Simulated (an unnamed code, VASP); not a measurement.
## Al5C: VASP beside the unnamed code

The input INCAR:

```
SYSTEM = Al5C
  PREC = Accurate
  ENCUT = 600
  EDIFF = 1E-6
  ISMEAR = 0
  SIGMA = 0.1
  LREAL = .False.
  LASPH = .True.
  NELM = 60
  ALGO = Normal
  ISIF = 3
  LWAVE = .False.
  LCHARG = .False.
  GGA = PE
  IBRION = 2
  NSW = 90
  EDIFFG = -0.04
```

File KPOINTS:

```
regular mesh
0
Gamma
  4 4 4
  0 0 0
```

File POSCAR:

```
Al5C
1.0
    0.0000000000      3.5383577900      3.5383577900
    3.5383577900      0.0000000000      3.5383577900
    3.5383577900      3.5383577900      0.0000000000
Al C
5 1
Direct
    0.2500000000      0.2500000000      0.2500000000
    0.1250000000      0.6250000000      0.6250000000
    0.6250000000      0.6250000000      0.6250000000
    0.6250000000      0.1250000000      0.6250000000
    0.6250000000      0.6250000000      0.1250000000
    0.0000000000      0.0000000000      0.0000000000
```

Input for the unnamed code:

```yaml
crystal:
  lattice:
    - [0.0, 3.53835779, 3.53835779]
    - [3.53835779, 0.0, 3.53835779]
    - [3.53835779, 3.53835779, 0.0]
  atoms:
    - { symbol: Al, position: [0.25, 0.25, 0.25] }
    - { symbol: Al, position: [0.125, 0.625, 0.625] }
    - { symbol: Al, position: [0.625, 0.625, 0.625] }
    - { symbol: Al, position: [0.625, 0.125, 0.625] }
    - { symbol: Al, position: [0.625, 0.625, 0.125] }
    - { symbol: C, position: [0.0, 0.0, 0.0] }
basis:
  ecutwfc: 420
kpoints:
  mp_grid: { grid: [4, 4, 4] }
hamiltonian:
  xc: pbe
scf:
  occupations: { method: gaussian, width: 0.1 }
  lower_state_search: "off"
output:
  forces: true
  stress: true
  eigenvalues: true
relax:
  adjacent_minimum: "off"
  f_tol: 0.04
  max_steps: 70
  cell: { stress_tol: 0.4 }
```

Change from the starting cell: species swapped into the HoCu5 type (F-43m, No. 216).

Alike in both runs: task relaxation of cell and atoms; functional PBE; k mesh 4 × 4 × 4; occupations gaussian, width 0.1 eV; no spin polarisation.

|  | VASP | unnamed code |
| --- | --- | --- |
| version | VASP 6.6.1 | unnamed code |
| potentials or method | VASP PAW PBE potentials, release 64 (Al, C) | scalar-relativistic, plane waves, PAW |
| plane-wave cutoff (eV) | 600 | 420 |
| valence electrons in the cell | 19 | 19 |

```tsv
	VASP	unnamed code	unnamed code less VASP
gap on the k mesh at the Fermi level, each at its own relaxed structure (eV)	none	none	-
relaxed volume (Å³/atom)	16.13	16.03	-0.099
relaxed cell length with the largest relative difference (Å)	5.154	5.143	-0.0106
energy change over the relaxation (meV/atom)	-30	-30	+0.3
```

A gap of «none» marks a metal or a gap that the smearing closes.

Caveats: the k mesh is coarse (spacing up to 0.38 Å⁻¹), so the values aren't converged; the bands computed are all filled at some k points, so no gap is given.

Cost of the runs:

- unnamed code: 2.1 s of wall time on 1 thread of an AMD EPYC 9R45 (Zen 5), started by `dft run input.yaml --threads 1 --pin off --max-ram 2048MiB --backend cpu --events-out ev --progress --plain --runs-dir out`.

Each run was timed once on a shared host, so it is rough. The unnamed code's time covers its whole relaxation, of 4 steps. The unnamed code was a development build.

Follow-up:

The output of the VASP run above holds a warning:

```
Your highest band is occupied at some k-points! Unless you are
performing a calculation for an insulator or semiconductor, without
unoccupied bands, you have included TOO FEW BANDS!! Please increase
the parameter NBANDS in file INCAR to ensure that the highest band
is unoccupied at all k-points. It is always recommended to include
a few unoccupied bands to accelerate the convergence of
molecular-dynamics runs (even for insulators or semiconductors),
since the presence of unoccupied bands improves wavefunction
prediction and helps to suppress 'band-crossings'.
```

With 13 bands the highest one wasn't always empty. A run without an empty band can't tell whether further states should be occupied, and if they should, its results are off.

So the calculation was run again with this line in the INCAR, and nothing else changed:

```
NBANDS = 19
```

The warning no longer appears.

|  | first run | second run |
| --- | --- | --- |
| relaxed volume per atom (Å³) | 16.13 | 16.12 |
| relaxed length of the first cell vector (Å) | 5.154 | 5.153 |

Here the values hardly move, which could only be known by checking.

Both runs used VASP 6.6.1, the later one in a build with local bug fixes.
